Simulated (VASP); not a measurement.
# MnB: structure and properties in VASP, part 3 of 6

Aim: relax MnB, then compute properties on the relaxed cell. Left out of this account: 1 further run (core levels: core levels are not valid at this level). The start is a cell from a database of measured crystal structures.

VASP 6.6.1; r2SCAN, spin-polarised from a ferromagnetic start; plane waves and PAW (Mn_pv, B).

Still holding for the runs below: The magnetic state follows from one typed start and may not be the lowest. The k-mesh is coarse for a metal.

So far, moment of the cell, from the last line of the log (μB): step 2 (full relaxation (r2SCAN)) 8.36; step 3 (second relaxation) 8.36.

## Step 5: Band structure (r2SCAN)

Levels along the symmetry lines show where the bands peak and cross; KPOINTS_OPT computes them in the converged potential.

File INCAR:

```
SYSTEM = MnB
PREC = Accurate
ENCUT = 420
EDIFF = 1E-06
NELM = 100
ISMEAR = 0
SIGMA = 0.05
LREAL = .FALSE.
ALGO = Normal
METAGGA = R2SCAN
LASPH = .TRUE.
NBANDS = 61
ISPIN = 2
MAGMOM = 2.275 2.275 2.275 2.275 -0.147 -0.147 -0.147 -0.147
LMAXMIX = 4
LORBIT = 11
LWAVE = .FALSE.
LCHARG = .FALSE.
KPAR = 4
```

File POSCAR:

```
MnB
1.0
    5.4854944803      0.0000000000      0.0000000000
    0.0000000000      2.9552940464      0.0000000000
    0.0000000000      0.0000000000      4.1014735145
Mn B
4 4
Direct
    0.1750588783      0.2500000000      0.1222816721
    0.3249411217      0.7500000000      0.6222816721
    0.6750588783      0.2500000000      0.3777183279
    0.8249411217      0.7500000000      0.8777183279
    0.0339679626      0.2500000000      0.6163644361
    0.4660320374      0.7500000000      0.1163644361
    0.5339679626      0.2500000000      0.8836355639
    0.9660320374      0.7500000000      0.3836355639
```

File KPOINTS:

```
Automatic mesh
0
Gamma
4 7 5
0 0 0
```

File KPOINTS_OPT:

```
Line mode
12
Line-mode
Reciprocal
  0.00000000   0.00000000   0.00000000 GAMMA
  0.00000000   0.50000000   0.00000000 X

  0.00000000   0.50000000   0.00000000 X
  0.00000000   0.50000000   0.50000000 S

  0.00000000   0.50000000   0.50000000 S
  0.00000000   0.00000000   0.50000000 Y

  0.00000000   0.00000000   0.50000000 Y
  0.00000000   0.00000000   0.00000000 GAMMA

  0.00000000   0.00000000   0.00000000 GAMMA
  0.50000000   0.00000000   0.00000000 Z

  0.50000000   0.00000000   0.00000000 Z
  0.50000000   0.50000000   0.00000000 U

  0.50000000   0.50000000   0.00000000 U
  0.50000000   0.50000000   0.50000000 R

  0.50000000   0.50000000   0.50000000 R
  0.50000000   0.00000000   0.50000000 T

  0.50000000   0.00000000   0.50000000 T
  0.50000000   0.00000000   0.00000000 Z

  0.00000000   0.00000000   0.50000000 Y
  0.50000000   0.00000000   0.50000000 T

  0.50000000   0.50000000   0.00000000 U
  0.00000000   0.50000000   0.00000000 X

  0.00000000   0.50000000   0.50000000 S
  0.50000000   0.50000000   0.50000000 R
```

PAW data sets: Mn_pv and B (PBE family, release 64).

Launch:

```
> mpirun -np 4 vasp_std
```

Output:

```text
[... set-up lines as in an earlier step ...]
 entering main loop
       N       E                     dE             d eps       ncg     rms          rms(c)
DAV:   1     0.684725359532E+03    0.68473E+03   -0.27940E+04  8864   0.121E+03
DAV:   2    -0.572541603982E+02   -0.74198E+03   -0.68460E+03  8792   0.391E+02
DAV:   3    -0.115780123286E+03   -0.58526E+02   -0.56025E+02  9528   0.122E+02
DAV:   4    -0.116798028269E+03   -0.10179E+01   -0.10128E+01  9731   0.164E+01
DAV:   5    -0.116808186587E+03   -0.10158E-01   -0.10157E-01  9431   0.162E+00    0.458E+01
DAV:   6    -0.980162910220E+02    0.18792E+02   -0.60245E+01  9619   0.772E+01    0.302E+01
DAV:   7    -0.921208964237E+02    0.58954E+01   -0.18805E+01  9636   0.377E+01    0.111E+01
DAV:   8    -0.923359874019E+02   -0.21509E+00   -0.61157E-01  9519   0.364E+00    0.512E+00
DAV:   9    -0.923167342212E+02    0.19253E-01   -0.10603E-01 10350   0.216E+00    0.157E+00
DAV:  10    -0.923305262447E+02   -0.13792E-01   -0.44396E-02  9376   0.111E+00    0.845E-01
DAV:  11    -0.923320932383E+02   -0.15670E-02   -0.40182E-03 10084   0.368E-01    0.208E-01
DAV:  12    -0.923323426847E+02   -0.24945E-03   -0.66699E-04  9513   0.136E-01    0.103E-01
DAV:  13    -0.923323157581E+02    0.26927E-04   -0.12427E-04  9524   0.521E-02    0.352E-02
DAV:  14    -0.923323129876E+02    0.27705E-05   -0.19432E-05  9368   0.238E-02    0.152E-02
DAV:  15    -0.923323050931E+02    0.78945E-05   -0.29382E-06  8780   0.108E-02    0.423E-03
DAV:  16    -0.923323122482E+02   -0.71551E-05   -0.54204E-07  5097   0.376E-03    0.220E-03
DAV:  17    -0.923323137228E+02   -0.14746E-05   -0.10481E-07  4787   0.178E-03    0.830E-04
DAV:  18    -0.923323139434E+02   -0.22066E-06   -0.16787E-08  4737   0.764E-04
   1 F= -.92332314E+02 E0= -.92331182E+02  d E =-.226327E-02  mag=     8.3557
 Start KPOINTS_OPT (optional k-point list driver)
k-point batch [1-36\144]
       N       E                     dE             ncg
DAV:   1     0.192418335041E+04   -0.60441E+05     8904
DAV:   2    -0.237514481964E+05   -0.25676E+05     8784
DAV:   3    -0.257319305417E+05   -0.19805E+04     9590
DAV:   4    -0.257649430182E+05   -0.33012E+02     9853
DAV:   5    -0.257653448085E+05   -0.40179E+00    10327
DAV:   6    -0.257653553408E+05   -0.10532E-01     9912
DAV:   7    -0.257653557180E+05   -0.37724E-03    10247
DAV:   8    -0.257653557316E+05   -0.13612E-04     8760
DAV:   9    -0.257653557322E+05   -0.51500E-06     6079
[...]
k-point batch [109-144\144]
       N       E                     dE             ncg
DAV:   1     0.202933260036E+04   -0.70029E+05     8872
DAV:   2    -0.237245546587E+05   -0.25754E+05     8792
DAV:   3    -0.257219026132E+05   -0.19973E+04     9640
DAV:   4    -0.257551014185E+05   -0.33199E+02     9792
DAV:   5    -0.257555020078E+05   -0.40059E+00    10432
DAV:   6    -0.257555123184E+05   -0.10311E-01     9776
DAV:   7    -0.257555126849E+05   -0.36646E-03    10203
DAV:   8    -0.257555126985E+05   -0.13607E-04     8503
DAV:   9    -0.257555126990E+05   -0.51045E-06     5803
```

Wall time 14 min (4 MPI ranks of AMD EPYC 7R43, shared host); peak memory 1.4 GiB.

Parts of OUTCAR (step 5):

```text
   k-points           NKPTS =     36   k-points in BZ     NKDIM =     36   number of bands    NBANDS=     61

   NELECT =      64.0000    total number of electrons

 E-fermi :  10.0085

 spin component 1
 k-point     1 :       0.0000    0.0000    0.0000
  band No.  band energies     occupation
    ...
     33       8.5088      1.00000
     34       8.6605      1.00000
     35       9.1614      1.00000
     36       9.8298      1.00000
     37       9.8597      0.99999
     38      10.0207      0.36453
     39      12.6515      0.00000
     40      13.1692      0.00000
     41      13.4069      0.00000
     42      13.6378      0.00000
    ...

 k-point     2 :       0.2500    0.0000    0.0000
  band No.  band energies     occupation
    ...
     33       8.5786      1.00000
     34       8.7124      1.00000
     35       9.3642      1.00000
     36       9.6862      1.00000
     37       9.9909      0.69115
     38      10.7236      0.00000
     39      12.7674      0.00000
     40      13.0105      0.00000
     41      13.0455      0.00000
     42      13.1179      0.00000
    ...

  Total       -0.0131460      0.0228673      0.0242443      0.0000000      0.0000000      0.0000000
  in kB       -0.3167726      0.5510212      0.5842029      0.0000000      0.0000000      0.0000000
  external PRESSURE =       0.2728171 kB  Pullay stress =       0.0000000 kB

 POSITION                                       TOTAL-FORCE (eV/Angst)
 -----------------------------------------------------------------------------------
      0.96028      0.73882      0.50154         0.007766      0.000000     -0.004688
      1.78246      2.21647      2.55227        -0.007766     -0.000000     -0.004688
      3.70303      0.73882      1.54920         0.007766      0.000000      0.004688
      4.52521      2.21647      3.59994        -0.007766     -0.000000      0.004688
      0.18633      0.73882      2.52800        -0.001379     -0.000000      0.001382
      2.55642      2.21647      0.47727         0.001379     -0.000000      0.001382
      2.92908      0.73882      3.62421        -0.001379     -0.000000     -0.001382
      5.29916      2.21647      1.57347         0.001379     -0.000000     -0.001382
 -----------------------------------------------------------------------------------
    total drift:                               -0.000000     -0.000000     -0.000000

  FREE ENERGIE OF THE ION-ELECTRON SYSTEM (eV)
  ---------------------------------------------------
  free  energy   TOTEN  =       -92.3323139434 eV

  energy  without entropy=      -92.3300506707  energy(sigma->0) =      -92.33118231

[... 18 parts as in an earlier step ...]

[... 4 further parts left out ...]
```

This step gave:

- SCF cycles: 18
- bands: 61
- pressure: 0.02728 GPa

Spin up. The electronic bands at the labelled points (eV, zero at the Fermi level; # counts the bands kept):

```
          point    #19    #20    #21    #22    #23    #24   #25   #26
              Γ  -1.50  -1.35  -0.85  -0.18  -0.15   0.01  2.64  3.16
0.55 of the way  -0.87  -0.78  -0.77  -0.71   1.25   1.34  1.90  2.62
              X  -0.81  -0.81  -0.57  -0.57   1.40   1.40  2.11  2.11
0.55 of the way  -1.06  -1.06  -0.78  -0.78   0.56   0.56  2.08  2.08
              S  -1.04  -1.04  -0.88  -0.88   0.65   0.65  1.45  1.45
0.45 of the way  -1.18  -1.18  -0.34  -0.34   0.44   0.44  1.24  1.24
              Y  -1.04  -1.04  -0.69  -0.69  -0.13  -0.13  1.94  1.94
0.55 of the way  -1.35  -1.32  -0.83  -0.67  -0.29   0.69  1.47  3.05
              Γ  -1.50  -1.35  -0.85  -0.18  -0.15   0.01  2.64  3.16
0.45 of the way  -1.44  -1.28  -0.64  -0.29  -0.08   0.61  2.74  3.07
              Z  -1.38  -1.38  -0.66  -0.66   1.36   1.36  1.99  1.99
0.55 of the way  -0.92  -0.92  -0.25  -0.25   0.82   0.82  2.61  2.61
              U  -0.65  -0.65  -0.65  -0.65   1.67   1.67  1.67  1.67
0.45 of the way  -0.88  -0.88  -0.88  -0.88   1.26   1.26  1.26  1.26
              R  -1.04  -1.04  -1.04  -1.04   0.83   0.83  0.83  0.83
0.55 of the way  -1.04  -1.04  -0.95  -0.95   0.98   0.98  2.58  2.58
              T  -0.96  -0.96  -0.45  -0.45   0.04   0.04  2.35  2.35
0.45 of the way  -1.36  -1.36  -0.41  -0.41   0.68   0.68  2.18  2.18
              Z  -1.38  -1.38  -0.66  -0.66   1.36   1.36  1.99  1.99
      jump to Y  -1.04  -1.04  -0.69  -0.69  -0.13  -0.13  1.94  1.94
0.45 of the way  -0.99  -0.99  -0.57  -0.57  -0.07  -0.07  2.11  2.11
              T  -0.96  -0.96  -0.45  -0.45   0.04   0.04  2.35  2.35
      jump to U  -0.65  -0.65  -0.65  -0.65   1.67   1.67  1.67  1.67
0.45 of the way  -0.76  -0.76  -0.57  -0.57   1.51   1.51  1.91  1.91
              X  -0.81  -0.81  -0.57  -0.57   1.40   1.40  2.11  2.11
      jump to S  -1.04  -1.04  -0.88  -0.88   0.65   0.65  1.45  1.45
```

Of the projections kept (Mn, B), the largest for each band there; the rest of the weight can lie on other orbitals:

```
point      #19      #20      #21      #22      #23      #24      #25      #26
    Γ  Mn 0.99  Mn 0.93  Mn 0.99  Mn 0.90  Mn 1.00  Mn 0.91  Mn 0.68  Mn 0.73
    X  Mn 0.98  Mn 0.98  Mn 0.99  Mn 0.99  Mn 0.80  Mn 0.80  Mn 0.78  Mn 0.78
    S  Mn 0.99  Mn 0.99  Mn 0.93  Mn 0.93  Mn 0.91  Mn 0.91  Mn 0.84  Mn 0.84
    Y  Mn 0.98  Mn 0.98  Mn 0.98  Mn 0.98  Mn 0.89  Mn 0.89  Mn 0.56  Mn 0.56
    Γ  Mn 0.99  Mn 0.93  Mn 0.99  Mn 0.90  Mn 1.00  Mn 0.91  Mn 0.68  Mn 0.73
    Z  Mn 0.97  Mn 0.97  Mn 0.97  Mn 0.97  Mn 0.79  Mn 0.79  Mn 0.68  Mn 0.68
```

Spin down. The electronic bands at the labelled points (eV, zero at the Fermi level; # counts the bands kept):

```
          point    #11    #12    #13    #14   #15   #16   #17   #18
              Γ  -0.76  -0.58   0.00   0.03  0.64  0.69  0.71  0.96
0.55 of the way  -1.42  -1.42  -1.35  -1.17  1.26  1.59  1.87  1.95
              X  -2.04  -2.04  -1.89  -1.89  2.08  2.08  2.25  2.25
0.55 of the way  -1.53  -1.53  -1.08  -1.08  0.94  0.94  1.72  1.72
              S  -0.88  -0.88  -0.21  -0.21  0.10  0.10  0.64  0.64
0.45 of the way  -1.46  -1.46  -0.24  -0.24  0.59  0.59  1.53  1.53
              Y  -0.83  -0.83   0.01   0.01  0.79  0.79  1.48  1.48
0.55 of the way  -0.46  -0.43  -0.25   0.28  0.49  0.86  0.91  1.12
              Γ  -0.76  -0.58   0.00   0.03  0.64  0.69  0.71  0.96
0.45 of the way  -0.78  -0.60  -0.27   0.08  0.43  0.43  0.82  1.23
              Z  -0.82  -0.82  -0.38  -0.38  0.83  0.83  0.97  0.97
0.55 of the way  -1.75  -1.75  -1.29  -1.29  1.66  1.66  1.82  1.82
              U  -2.06  -2.06  -2.06  -2.06  2.27  2.27  2.27  2.27
0.45 of the way  -1.84  -1.84  -1.84  -1.84  1.96  1.96  1.96  1.96
              R  -1.60  -1.60  -1.60  -1.60  1.61  1.61  1.61  1.61
0.55 of the way  -1.31  -1.31  -0.58  -0.58  1.03  1.03  1.28  1.28
              T  -0.57  -0.57  -0.48  -0.48  0.98  0.98  1.18  1.18
0.45 of the way  -0.52  -0.52  -0.31  -0.31  0.59  0.59  1.07  1.07
              Z  -0.82  -0.82  -0.38  -0.38  0.83  0.83  0.97  0.97
      jump to Y  -0.83  -0.83   0.01   0.01  0.79  0.79  1.48  1.48
0.45 of the way  -0.67  -0.67  -0.28  -0.28  0.90  0.90  1.33  1.33
              T  -0.57  -0.57  -0.48  -0.48  0.98  0.98  1.18  1.18
      jump to U  -2.06  -2.06  -2.06  -2.06  2.27  2.27  2.27  2.27
0.45 of the way  -2.05  -2.05  -1.99  -1.99  2.16  2.16  2.29  2.29
              X  -2.04  -2.04  -1.89  -1.89  2.08  2.08  2.25  2.25
      jump to S  -0.88  -0.88  -0.21  -0.21  0.10  0.10  0.64  0.64
```

Of the projections kept (Mn, B), the largest for each band there; the rest of the weight can lie on other orbitals:

```
point      #11      #12      #13      #14      #15      #16      #17      #18
    Γ  Mn 0.97  Mn 1.00  Mn 0.98  Mn 0.91  Mn 0.96  Mn 0.98  Mn 0.97  Mn 0.98
    X  Mn 0.95  Mn 0.95  Mn 0.96  Mn 0.96  Mn 0.99  Mn 0.99  Mn 0.99  Mn 0.99
    S  Mn 0.92  Mn 0.92  Mn 0.97  Mn 0.97  Mn 0.94  Mn 0.94  Mn 0.89  Mn 0.89
    Y  Mn 0.88  Mn 0.88  Mn 0.94  Mn 0.94  Mn 0.99  Mn 0.99  Mn 0.96  Mn 0.96
    Γ  Mn 0.97  Mn 1.00  Mn 0.98  Mn 0.91  Mn 0.96  Mn 0.98  Mn 0.97  Mn 0.98
    Z  Mn 0.96  Mn 0.96  Mn 0.97  Mn 0.97  Mn 0.97  Mn 0.97  Mn 0.94  Mn 0.94
```

There is no gap at this level.

Spin up: of the bands kept, 2 cross the Fermi level on this path. Spin down: of the bands kept, 2 cross the Fermi level on this path.

[end of part 3 of 6]

[Lines on the potential files, build, host, timing and source positions are cut from VASP's logs without a mark.]

[Logs are printed without paths, hosts, clocks, repeated set-up lines and the standing remarks that a program may print on its own settings, such as how far it seeks lower states.]

[Hosts, paths, dates, database ids (printed as entryN), source tags and the programs' standing remarks are cut or masked in the printed files.]
